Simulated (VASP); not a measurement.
## Sb: relaxation of the atoms with PBE

Slab: Sb, a slab with vacuum.

```
CELL_PARAMETERS angstrom
3.36900 0.00000 0.00000
-1.68450 2.91764 0.00000
0.00000 0.00000 30.99000
ATOMIC_POSITIONS crystal
Sb 0.66667 0.33333 0.24201
Sb 0.33333 0.66667 0.32801
Sb 0.66667 0.33333 0.41400
Sb 0.33333 0.66667 0.50000
Sb 0.66667 0.33333 0.58600
Sb 0.33333 0.66667 0.67199
Sb 0.66667 0.33333 0.75799
```

The slab is cut from a database's or a generator's crystal, which needn't be the stable form of the element.

```
Program                   : VASP 6.6.1
Task                      : relaxation of the atoms
Functional                : PBE
Potentials or basis       : VASP PAW PBE potentials, release 64 (Sb)
Cutoff                    : 600 eV
k mesh                    : 7 × 7 × 1
Occupations               : fermi-dirac, width 0.05 eV
Spin                      : no spin polarisation
Dipole correction         : yes
Atoms held fixed (from 0) : [0, 1, 2]
Further INCAR settings    : ALGO = Fast; EDIFF = 1e-06; IBRION = 2; EDIFFG = -0.01; NSW = 40
```

| Property | Result |
| --- | --- |
| Energy gained by relaxing | 8.4 meV/atom |
| Ionic steps | 16 |

Step by step:
| step | energy change (eV) | largest force (eV/Å) | pressure (GPa) |
| --- | --- | --- | --- |
| 1 | 0.0000 | 0.5520 | 1.01 |
| 2 | -0.0209 | 0.5515 | 1.05 |
| 3 | -0.0555 | 0.5440 | 1.27 |
| 4 | -0.0558 | 0.5435 | 1.31 |
| 5 | -0.0559 | 0.5437 | 1.30 |
| 6 | -0.0564 | 0.5413 | 1.29 |
| 7 | -0.0570 | 0.5351 | 1.28 |
| 8 | -0.0573 | 0.5362 | 1.28 |
| 9 | -0.0575 | 0.5377 | 1.27 |
| 10 | -0.0577 | 0.5406 | 1.27 |
| 11 | -0.0578 | 0.5406 | 1.25 |
| 12 | -0.0580 | 0.5410 | 1.21 |
| 13 | -0.0582 | 0.5378 | 1.20 |
| 14 | -0.0587 | 0.5278 | 1.18 |
| 15 | -0.0584 | 0.5079 | 1.13 |
| 16 | -0.0588 | 0.5209 | 1.16 |

Final structure:
```
Sb
1.0
     3.36900    0.00000    0.00000
    -1.68450    2.91764    0.00000
     0.00000    0.00000   30.99000
Sb
7
Direct
  0.66667 0.33333 0.24201
  0.33333 0.66667 0.32801
  0.66667 0.33333 0.41400
  0.33333 0.66667 0.50093
  0.66667 0.33333 0.58489
  0.33333 0.66667 0.67815
  0.66667 0.33333 0.75826
```

Levels at points of the mesh, in eV from the Fermi level:
```
           k point  band 13  band 14  band 15  band 16  band 17  band 18  band 19  band 20
(0.00, 0.00, 0.00)     2.43     3.38     3.38     3.59     3.59     3.65     3.82     3.82
```

Wall time 19 min on 1 thread of Intel(R) Xeon(R) Platinum 8488C (Sapphire Rapids), on a shared host, peak memory 0.52 GiB.

Caveat: the bands computed are all filled at some k points, so no gap is given. Spin-orbit coupling is left out, which matters for the levels of Sb.

A second look at the settings:

The output of the VASP run above holds a warning:

```
Your highest band is occupied at some k-points! Unless you are
performing a calculation for an insulator or semiconductor, without
unoccupied bands, you have included TOO FEW BANDS!! Please increase
the parameter NBANDS in file INCAR to ensure that the highest band
is unoccupied at all k-points. It is always recommended to include
a few unoccupied bands to accelerate the convergence of
molecular-dynamics runs (even for insulators or semiconductors),
since the presence of unoccupied bands improves wavefunction
prediction and helps to suppress 'band-crossings'.
```

With 21 bands the highest one wasn't always empty. A run without an empty band can't tell whether further states should be occupied, and if they should, its results are off.

The run was repeated with this line in the INCAR, and nothing else changed:

```
NBANDS = 30
```

The warning no longer appears.

|  | first run | second run |
| --- | --- | --- |
| energy per atom, σ → 0 (eV) | -3.7990 | -3.8157 |
| pressure (GPa) | 1.16 | 0.66 |

With the change the energy per atom falls by 0.0167 eV and the pressure falls by 0.50 GPa. As far as this setting goes, the second run's values are the better ones. The other settings and the input cell are as before, and weren't tested.

Both runs used VASP 6.6.1, the later one in a build with local bug fixes that don't change this comparison. The second took 15 min on one core of an Intel Xeon 6975P-C, on a shared host.

Launch command:

```sh
cat potpaw_PBE.64/Sb/POTCAR > POTCAR
mpirun -np 1 vasp_std > vasp.out
```
